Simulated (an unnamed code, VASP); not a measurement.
# One calculation of Al6N, two programs

File INCAR:

```
SYSTEM = Al6N
ALGO     = Normal         ! electronic algorithm
EDIFF    = 1E-7           ! SCF threshold, eV
EDIFFG   = -0.08          ! ionic threshold
ENCUT    = 600            ! plane-wave cutoff, eV
GGA      = PE             ! functional
GGA_COMPAT= .False.      
IBRION   = 2              ! ionic algorithm
ISIF     = 3              ! what is computed and relaxed
ISMEAR   = 0              ! smearing method
LASPH    = .True.         ! aspherical terms in the spheres
LCHARG   = .False.        ! write CHGCAR
LREAL    = .False.        ! projectors in reciprocal space
LWAVE    = .False.        ! write WAVECAR
NELM     = 120            ! most SCF steps
NELMIN   = 4            
NSW      = 36             ! ionic steps
PREC     = Accurate       ! precision mode
SIGMA    = 0.2            ! smearing width, eV
```

KPOINTS

```
k-points
0
Gamma
  4 4 4
  0 0 0
```

File POSCAR:

```
Al6N
1.0
    0.0000000000      3.7028309100      3.7028309100
    3.7028309100      0.0000000000      3.7028309100
    3.7028309100      3.7028309100      0.0000000000
Al N
6 1
Direct
    0.2500000000      0.2500000000      0.2500000000
    0.8726980200      0.8726980200      0.8726980200
    0.8726980200      0.8726980200      0.3819059300
    0.8726980200      0.3819059300      0.8726980200
    0.3819059300      0.8726980200      0.8726980200
    0.5000000000      0.5000000000      0.5000000000
    0.7500000000      0.7500000000      0.7500000000
```

Input for the unnamed code:

```yaml
crystal:
  lattice:
    - [0.0, 3.70283091, 3.70283091]
    - [3.70283091, 0.0, 3.70283091]
    - [3.70283091, 3.70283091, 0.0]
  atoms:
    - { symbol: Al, position: [0.25, 0.25, 0.25] }
    - { symbol: Al, position: [0.87269802, 0.87269802, 0.87269802] }
    - { symbol: Al, position: [0.87269802, 0.87269802, 0.38190593] }
    - { symbol: Al, position: [0.87269802, 0.38190593, 0.87269802] }
    - { symbol: Al, position: [0.38190593, 0.87269802, 0.87269802] }
    - { symbol: Al, position: [0.5, 0.5, 0.5] }
    - { symbol: "N", position: [0.75, 0.75, 0.75] }
basis:
  ecutwfc: 420
kpoints:
  mp_grid: { grid: [4, 4, 4] }
hamiltonian:
  xc: pbe
scf:
  occupations: { method: gaussian, width: 0.2 }
  lower_state_search: "off"
output:
  forces: true
  stress: true
  eigenvalues: true
relax:
  adjacent_minimum: "off"
  f_tol: 0.08
  max_steps: 16
  cell: { stress_tol: 0.8 }
```

Alike in both runs: task relaxation of cell and atoms; functional PBE; k mesh 4 × 4 × 4; occupations gaussian, width 0.2 eV; no spin polarisation.

|  | VASP | unnamed code |
| --- | --- | --- |
| version | VASP 6.6.1 | unnamed code |
| potentials or method | VASP PAW PBE potentials, release 64 (Al, N) | scalar-relativistic, plane waves, PAW |
| plane-wave cutoff (eV) | 600 | 420 |
| valence electrons in the cell | 23 | 23 |

VASP gave:

| Quantity | Value |
| --- | --- |
| gap on the k mesh at the Fermi level, each at its own relaxed structure (eV) | none |
| relaxed volume (Å³/atom) | 17.55 |
| relaxed length of the cell vector where the two differ most in proportion (Å) | 5.580 |

Problem. Estimate the unnamed code's values.

Solution. gap on the k mesh at the Fermi level, each at its own relaxed structure (eV): none; relaxed volume (Å³/atom): 17.40; relaxed length of the cell vector where the two differ most in proportion (Å): 5.564.

A gap of «none» marks a metal or a gap that the smearing closes.

The k mesh is coarse, so the values compare programs but aren't converged. Noted on VASP's run: the volume moved by over 15 %; the highest band isn't always empty, so the run may have too few bands.

Run times:

- unnamed code: 13 s of wall time on 1 thread of an Intel Xeon at 2.7 GHz, started by `dft run input.yaml --threads 1 --pin off --max-ram 2560MiB --backend cpu --events-out ev --progress --plain --runs-dir out`.

Each time is that of a single run on a host shared with other jobs, which can slow it. The unnamed code's time covers its whole relaxation, of 6 steps. The unnamed code was a development build. These times show the scale of the cost.

A second look at the settings:

The output of the VASP run above holds a warning:

```
Your highest band is occupied at some k-points! Unless you are
performing a calculation for an insulator or semiconductor, without
unoccupied bands, you have included TOO FEW BANDS!! Please increase
the parameter NBANDS in file INCAR to ensure that the highest band
is unoccupied at all k-points. It is always recommended to include
a few unoccupied bands to accelerate the convergence of
molecular-dynamics runs (even for insulators or semiconductors),
since the presence of unoccupied bands improves wavefunction
prediction and helps to suppress 'band-crossings'.
```

With 15 bands the highest one wasn't always empty. A run without an empty band can't tell whether further states should be occupied, and if they should, its results are off.

The run was repeated with this line in the INCAR, all else as before:

```
NBANDS = 21
```

The warning no longer appears.

|  | first run | second run |
| --- | --- | --- |
| relaxed volume per atom (Å³) | 17.55 | 17.55 |
| relaxed length of the first cell vector (Å) | 5.580 | 5.580 |

Here the values hardly move, which could only be known by checking.

Both runs used VASP 6.6.1, the later one in a build with local bug fixes.
